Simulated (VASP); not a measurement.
# Mesh, vacuum, cutoff and functional for Sr(111)

How far does the level below the vacuum of Sr(111) depend on the numerical settings, and how far on the functional?

Method: PBEsol; plane waves and PAW (Sr_sv), in the first sound run; inputs show where later runs differ, in VASP 6.6.1.

### Step 1. Set-up

The cell holds 7 atoms: 7 Sr. Cell: a = 4.299 Å, b = 4.299 Å, c = 39.062 Å, α = 90.0°, β = 90.0°, γ = 60.0°. Vacuum lies along c.

Structure file:

```
Sr
1.0
     4.29921    0.00000    0.00000
     2.14960    3.72322    0.00000
     0.00000    0.00000   39.06174
Sr
7
Direct
  0.00000 0.00000 0.23040
  0.33333 0.33333 0.32027
  0.66667 0.66667 0.41013
  0.00000 0.00000 0.50000
  0.33333 0.33333 0.58987
  0.66667 0.66667 0.67973
  0.00000 0.00000 0.76960
```

### Step 2. The base run

The base run sets the number that all others are held against.

Contents of INCAR:

```
SYSTEM = Sr
PREC = Normal
ENCUT = 350
EDIFF = 1E-06
NELM = 120
ISMEAR = 1
SIGMA = 0.1
LREAL = .FALSE.
ALGO = Normal
GGA = PS
NBANDS = 43
LORBIT = 11
LWAVE = .FALSE.
LCHARG = .FALSE.
KPAR = 4
IDIPOL = 3
LDIPOL = .TRUE.
DIPOL = 0.5 0.5 0.5
LVHAR = .TRUE.
LVACPOTAV = .TRUE.
NEDOS = 1500
```

Contents of POSCAR:

```
Sr
1.0
    4.2992092296      0.0000000000      0.0000000000
    2.1496046148      3.7232244090      0.0000000000
    0.0000000000      0.0000000000     39.0617378200
Sr
7
Direct
    0.0000000000      0.0000000000      0.2304044956
    0.3333333333      0.3333333333      0.3202696637
    0.6666666667      0.6666666667      0.4101348319
    0.0000000000      0.0000000000      0.5000000000
    0.3333333333      0.3333333333      0.5898651681
    0.6666666667      0.6666666667      0.6797303363
    0.0000000000      0.0000000000      0.7695955044
```

Contents of KPOINTS:

```
Automatic mesh
0
Gamma
9 9 1
0 0 0
```

PAW data sets: Sr_sv (PBE family, release 64).

On the command line:

```
mpirun -np 4 vasp_std
```

Log:

```text
[banner, memory and clock lines left out]
running    4 mpi-ranks, on    1 nodes
 distrk:  each k-point on    1 cores,    4 groups
 distr:  one band on    1 cores,    1 groups

 POSCAR found type information on POSCAR Sr
 POSCAR found :  1 types and       7 ions
|                                                                             |
|               ----> ADVICE to this user running VASP <----                  |
|                                                                             |
|     You enforced a specific xc type in the INCAR file but a different       |
|     [... a line on the potential file left out ...]
|     I HOPE YOU KNOW WHAT YOU ARE DOING!                                     |
|                                                                             |

 LDA part: xc-table for (Slater+PW92), standard interpolation
 POSCAR, INCAR and KPOINTS ok, starting setup
 FFT: planning ... GRIDC
 FFT: planning ... GRID_SOFT
 FFT: planning ... GRID
 WAVECAR not read
 entering main loop
       N       E                     dE             d eps       ncg     rms          rms(c)
DAV:   1     0.356153639589E+03    0.35615E+03   -0.27838E+04  1416   0.957E+02
DAV:   2     0.302984758241E+02   -0.32586E+03   -0.32045E+03  1170   0.260E+02
DAV:   3    -0.738629191309E+01   -0.37685E+02   -0.37348E+02  1479   0.521E+01
DAV:   4    -0.123878476596E+02   -0.50016E+01   -0.49728E+01  1752   0.199E+01
DAV:   5    -0.126937372381E+02   -0.30589E+00   -0.30511E+00  1597   0.400E+00    0.323E+01
DAV:   6    -0.156692857102E+02   -0.29755E+01   -0.33577E+01  1712   0.123E+01    0.319E+01
DAV:   7    -0.208487988510E+02   -0.51795E+01   -0.16535E+02  1396   0.113E+01    0.352E+01
DAV:   8    -0.129759720251E+02    0.78728E+01   -0.59832E+01  1306   0.881E+00    0.162E+01
DAV:   9    -0.123476278755E+02    0.62834E+00   -0.74905E+00  1509   0.394E+00    0.940E+00
DAV:  10    -0.122928132707E+02    0.54815E-01   -0.98425E-01  1456   0.158E+00    0.756E+00
DAV:  11    -0.122002741225E+02    0.92539E-01   -0.12555E-01  1517   0.640E-01    0.623E+00
DAV:  12    -0.121218771843E+02    0.78397E-01   -0.83110E-02  1392   0.691E-01    0.472E+00
DAV:  13    -0.120179238020E+02    0.10395E+00   -0.49570E-01  1432   0.120E+00    0.150E+00
DAV:  14    -0.120258364133E+02   -0.79126E-02   -0.39059E-02  1360   0.347E-01    0.147E+00
DAV:  15    -0.120259270525E+02   -0.90639E-04   -0.20634E-03  1464   0.849E-02    0.148E+00
DAV:  16    -0.120249358515E+02    0.99120E-03   -0.17488E-02  1344   0.482E-01    0.147E+00
DAV:  17    -0.120200245364E+02    0.49113E-02   -0.22744E-02  1344   0.224E-01    0.819E-01
DAV:  18    -0.120201159444E+02   -0.91408E-04   -0.16003E-03  1613   0.597E-02    0.805E-01
DAV:  19    -0.120205274233E+02   -0.41148E-03   -0.19950E-04  1352   0.366E-02    0.861E-01
DAV:  20    -0.120203421810E+02    0.18524E-03   -0.89305E-03  1362   0.208E-01    0.293E-01
DAV:  21    -0.120204517416E+02   -0.10956E-03   -0.10129E-03  1480   0.741E-02    0.364E-01
DAV:  22    -0.120204434404E+02    0.83013E-05   -0.59391E-05  1432   0.162E-02    0.365E-01
DAV:  23    -0.120204331122E+02    0.10328E-04   -0.24802E-06  1024   0.401E-03    0.361E-01
DAV:  24    -0.120204347671E+02   -0.16549E-05   -0.67985E-05  1512   0.222E-02    0.317E-01
DAV:  25    -0.120202830594E+02    0.15171E-03   -0.12731E-03  1408   0.754E-02    0.215E-01
DAV:  26    -0.120203129333E+02   -0.29874E-04   -0.28005E-04  1440   0.431E-02    0.176E-01
DAV:  27    -0.120203012506E+02    0.11683E-04   -0.78545E-05  1541   0.337E-02    0.151E-01
DAV:  28    -0.120202976834E+02    0.35672E-05   -0.23088E-05  1432   0.228E-02    0.122E-01
DAV:  29    -0.120202859404E+02    0.11743E-04   -0.40401E-05  1429   0.282E-02    0.946E-02
DAV:  30    -0.120202956485E+02   -0.97081E-05   -0.31460E-05  1544   0.277E-02    0.105E-01
DAV:  31    -0.120203055316E+02   -0.98831E-05   -0.99703E-05  1432   0.328E-02    0.893E-02
DAV:  32    -0.120203220831E+02   -0.16551E-04   -0.28455E-05  1452   0.220E-02    0.114E-01
DAV:  33    -0.120203121969E+02    0.98863E-05   -0.85596E-06  1320   0.143E-02    0.874E-02
DAV:  34    -0.120203110360E+02    0.11608E-05   -0.23317E-06   890   0.683E-03    0.771E-02
DAV:  35    -0.120203043785E+02    0.66575E-05   -0.70440E-06  1229   0.127E-02    0.538E-02
DAV:  36    -0.120203044640E+02   -0.85516E-07   -0.85559E-06  1272   0.103E-02
|                                                                             |
|           W    W    AA    RRRRR   N    N  II  N    N   GGGG   !!!           |
|           W    W   A  A   R    R  NN   N  II  NN   N  G    G  !!!           |
|           W    W  A    A  R    R  N N  N  II  N N  N  G       !!!           |
|           W WW W  AAAAAA  RRRRR   N  N N  II  N  N N  G  GGG   !            |
|           WW  WW  A    A  R   R   N   NN  II  N   NN  G    G                |
|           W    W  A    A  R    R  N    N  II  N    N   GGGG   !!!           |
|                                                                             |
|     Did not find any points to average over, which means that no vacuum     |
|     field-free region was found. Please increase the size of  your cell     |
|     in the dimension of the dipole correction to obtain accurate            |
|     workfunction values.                                                    |
|                                                                             |

   1 F= -.12020304E+02 E0= -.12018928E+02  d E =-.412883E-02
```

Elapsed: 58 s, on 4 MPI ranks of Intel Xeon Platinum 8559C (Emerald Rapids), shared host; peak memory 1.4 GiB; 3.8 min of CPU time.

Lines that name or quote the potential files are left out of all logs, and their timing lines are given in words.

From OUTCAR (step 2):

```text
ion  position               nearest neighbor table
   1  0.000  0.000  0.230-   2 4.30   2 4.30   2 4.30
   2  0.333  0.333  0.320-   1 4.30   1 4.30   1 4.30   3 4.30   3 4.30   3 4.30
   3  0.667  0.667  0.410-   4 4.30   4 4.30   4 4.30   2 4.30   2 4.30   2 4.30
   4  0.000  0.000  0.500-   3 4.30   5 4.30   3 4.30   5 4.30   3 4.30   5 4.30
   5  0.333  0.333  0.590-   4 4.30   4 4.30   4 4.30   6 4.30   6 4.30   6 4.30
   6  0.667  0.667  0.680-   7 4.30   7 4.30   7 4.30   5 4.30   5 4.30   5 4.30
   7  0.000  0.000  0.770-   6 4.30   6 4.30   6 4.30

  LATTYP: Found a hexagonal cell.
 ALAT       =     4.2992092296
 C/A-ratio  =     9.0857959532

 Subroutine GETGRP returns: Found 12 space group operations
 (whereof 12 operations were pure point group operations)

The static configuration has the point symmetry D_3d.

 Found     12 irreducible k-points:

   k-points           NKPTS =     12   k-points in BZ     NKDIM =     12   number of bands    NBANDS=     43

   dimension x,y,z NGX =    20 NGY =   20 NGZ =  180
   dimension x,y,z NGXF=    40 NGYF=   40 NGZF=  360

   ENCUT  =  350.0 eV  25.72 Ry    5.07 a.u.   6.56  6.56 59.59*2*pi/ulx,y,z

   NELECT =      70.0000    total number of electrons

 k-points in reciprocal lattice and weights: Automatic mesh
   0.00000000  0.00000000  0.00000000       0.012
   0.11111111  0.00000000  0.00000000       0.074
   0.22222222  0.00000000  0.00000000       0.074
   0.33333333 -0.00000000  0.00000000       0.074
   0.44444444  0.00000000  0.00000000       0.074
   0.22222222  0.11111111  0.00000000       0.074
   0.33333333  0.11111111  0.00000000       0.148
   0.44444444  0.11111111  0.00000000       0.148
  -0.44444444  0.11111111  0.00000000       0.074
   0.44444444  0.22222222  0.00000000       0.074
  -0.44444444  0.22222222  0.00000000       0.148
  -0.33333333  0.33333333  0.00000000       0.025

 dipolmoment           0.000000      0.000000      0.000000 electrons x Angstroem

 average (electrostatic) potential at core
       1 -42.7345       2 -42.3473       3 -42.3603       4 -42.3643       5 -42.3603
       6 -42.3473       7 -42.7345

 E-fermi :   0.0135

 k-point     1 :       0.0000    0.0000    0.0000
  band No.  band energies     occupation
    ...
     32      -2.7396      2.00000
     33      -2.2727      2.00000
     34      -1.7787      2.00000
     35      -1.3433      2.00000
     36       0.0300      0.72580
     37       0.1736     -0.04606
     38       0.4547     -0.00000
     39       0.7623     -0.00000
     40       1.1078     -0.00000
     41       1.4911     -0.00000
    ...

 k-point     2 :       0.1111    0.0000    0.0000
  band No.  band energies     occupation
    ...
     32      -2.5763      2.00000
     33      -2.1113      2.00000
     34      -1.6162      2.00000
     35      -1.1716      2.00000
     36       0.0348      0.64855
     37       0.2111     -0.01729
     38       0.4965     -0.00000
     39       0.7903     -0.00000
     40       1.1067     -0.00000
     41       1.4444     -0.00000
    ...

 k-point     3 :       0.2222    0.0000    0.0000
  band No.  band energies     occupation
    ...
     31      -2.4904      2.00000
     32      -2.1192      2.00000
     33      -1.6669      2.00000
     34      -1.1778      2.00000
     35      -0.7159      2.00000
     36       0.0516      0.40508
     37       0.3128     -0.00019
     38       0.5965     -0.00000
     39       0.8183     -0.00000
     40       1.0042     -0.00000
    ...

  Total       -1.8994905     -1.8994905     -2.6032619     -0.0000000      0.0000000      0.0000000
  in kB       -4.8673027     -4.8673027     -6.6706644     -0.0000000      0.0000000      0.0000000
  external PRESSURE =      -5.4684233 kB  Pullay stress =       0.0000000 kB

  energy-cutoff  :      350.00
  volume of cell :      625.26
      direct lattice vectors                 reciprocal lattice vectors
     4.299209230  0.000000000  0.000000000     0.232600915 -0.134292201  0.000000000
     2.149604615  3.723224409  0.000000000     0.000000000  0.268584402  0.000000000
     0.000000000  0.000000000 39.061737820     0.000000000  0.000000000  0.025600500

 POSITION                                       TOTAL-FORCE (eV/Angst)
 -----------------------------------------------------------------------------------
      0.00000      0.00000      9.00000        -0.000000      0.000000      0.159879
      2.14960      1.24107     12.51029        -0.000000     -0.000000     -0.050742
      4.29921      2.48215     16.02058         0.000000     -0.000000     -0.011458
      0.00000      0.00000     19.53087         0.000000     -0.000000      0.000000
      2.14960      1.24107     23.04116        -0.000000      0.000000      0.011458
      4.29921      2.48215     26.55145         0.000000      0.000000      0.050742
      0.00000      0.00000     30.06174        -0.000000     -0.000000     -0.159879
 -----------------------------------------------------------------------------------
    total drift:                                0.000000      0.000000      0.000000

  FREE ENERGIE OF THE ION-ELECTRON SYSTEM (eV)
  ---------------------------------------------------
  free  energy   TOTEN  =       -12.0203044640 eV

  energy  without entropy=      -12.0161756324  energy(sigma->0) =      -12.01892819

 vacuum level on the upper side and lower side of the slab         2.637         2.637

 total charge
# of ion       s       p       d       tot
------------------------------------------
    1        2.072   5.668   0.114   7.853
    2        2.064   5.677   0.128   7.869
    3        2.064   5.677   0.127   7.869
    4        2.064   5.678   0.127   7.869
    5        2.064   5.677   0.127   7.869
    6        2.064   5.677   0.128   7.869
    7        2.072   5.668   0.114   7.853
--------------------------------------------------
tot         14.464  39.721   0.864  55.050

[... 3 further parts left out ...]
```

The PAW data sets were made with PBE, which is usual practice but a small mismatch for other functionals.

This step gave:

- electronic cycles: 36
- electrons: 70
- free energy (TOTEN): -12.02 eV
- energy at zero smearing: -12.02 eV
- Fermi energy: 0.0135 eV
- labelled metallic, from the levels on this mesh: yes
- dipole moment: 0, 0, 0 e·Å
- vacuum levels: 2.637, 2.637 eV
- work functions of the upper and lower face: 2.623, 2.623 eV
- highest filled level below the vacuum: 2.623 eV

Zero at the Fermi level. Table of planar average of the electrostatic potential by height:

| height (Å) | planar average of the electrostatic potential (eV) |
| --- | --- |
| 0 | 2.63 |
| 1 | 2.63 |
| 2 | 2.63 |
| 3 | 2.63 |
| 4 | 2.63 |
| 5 | 2.61 |
| 6 | 2.50 |
| 7 | 1.87 |
| 8 | -1.18 |
| 9 | -5.15 |
| 10 | -0.564 |
| 11 | 1.48 |
| 12 | -3.44 |
| 13 | -3.58 |
| 14 | 1.44 |
| 15 | -0.411 |
| 16 | -5.02 |
| 17 | -0.662 |
| 18 | 1.52 |
| 19 | -3.37 |
| 20 | -3.70 |
| 21 | 1.40 |
| 22 | -0.305 |
| 23 | -5.03 |
| 24 | -0.779 |
| 25 | 1.54 |
| 26 | -3.24 |
| 27 | -3.77 |
| 28 | 1.36 |
| 29 | -0.211 |
| 30 | -5.09 |
| 31 | -1.52 |
| 32 | 1.78 |
| 33 | 2.49 |
| 34 | 2.61 |
| 35 | 2.63 |
| 36 | 2.63 |
| 37 | 2.63 |
| 38 | 2.63 |

Density of states in the PAW spheres, an atom over height of the layer and energy from the Fermi level.

Ten even steps from '_' (0.000 states/eV) to '@' (0.561 states/eV), each cell a mean:
```
@@@@@@@@@@@@@@
++==========++
::::::::::::::
::----------::
....::::::....
..............
______________
______________
______________
______________
______________
______________
______________
______________
______________
______________
______________
______________
______________
______________
______________
______________
```
Columns: height of the layer (Å) from 9 to 30.1; rows upwards: energy from the Fermi level (eV) from -7.9 to 0.5.

Force by atom:

| atom | x (eV/Å) | y (eV/Å) | z (eV/Å) | size |
| --- | --- | --- | --- | --- |
| Sr1 | 0.000 | 0.000 | 0.160 | 0.160 |
| Sr2 | 0.000 | 0.000 | -0.051 | 0.051 |
| Sr3 | 0.000 | 0.000 | -0.011 | 0.011 |
| Sr4 | 0.000 | 0.000 | 0.000 | 0.000 |
| Sr5 | 0.000 | 0.000 | 0.011 | 0.011 |
| Sr6 | 0.000 | 0.000 | 0.051 | 0.051 |
| Sr7 | 0.000 | 0.000 | -0.160 | 0.160 |

The highest filled level lies 2.62 eV below the vacuum at the upper face.

Only the dipole across the slab is computed (IDIPOL = 3); zeros along the plane are no results.

The map of layer states is cut here 0.5 eV above the Fermi level, so it leaves out the states above that.

[end of part 1 of 5]

[Lines on the potential files, build, host, timing and source positions are cut from VASP's logs without a mark.]

[Logs are printed without paths, hosts, clocks, repeated set-up lines and the standing remarks that a program may print on its own settings, such as how far it seeks lower states.]

[Hosts, paths, dates, database ids (printed as entryN), source tags and the programs' standing remarks are cut or masked in the printed files.]

[Runs that stopped without an error message from VASP are left out.]

[In band tables of VASP the shares of atoms and orbitals are scaled to a sum of 1 inside the atoms' spheres.]
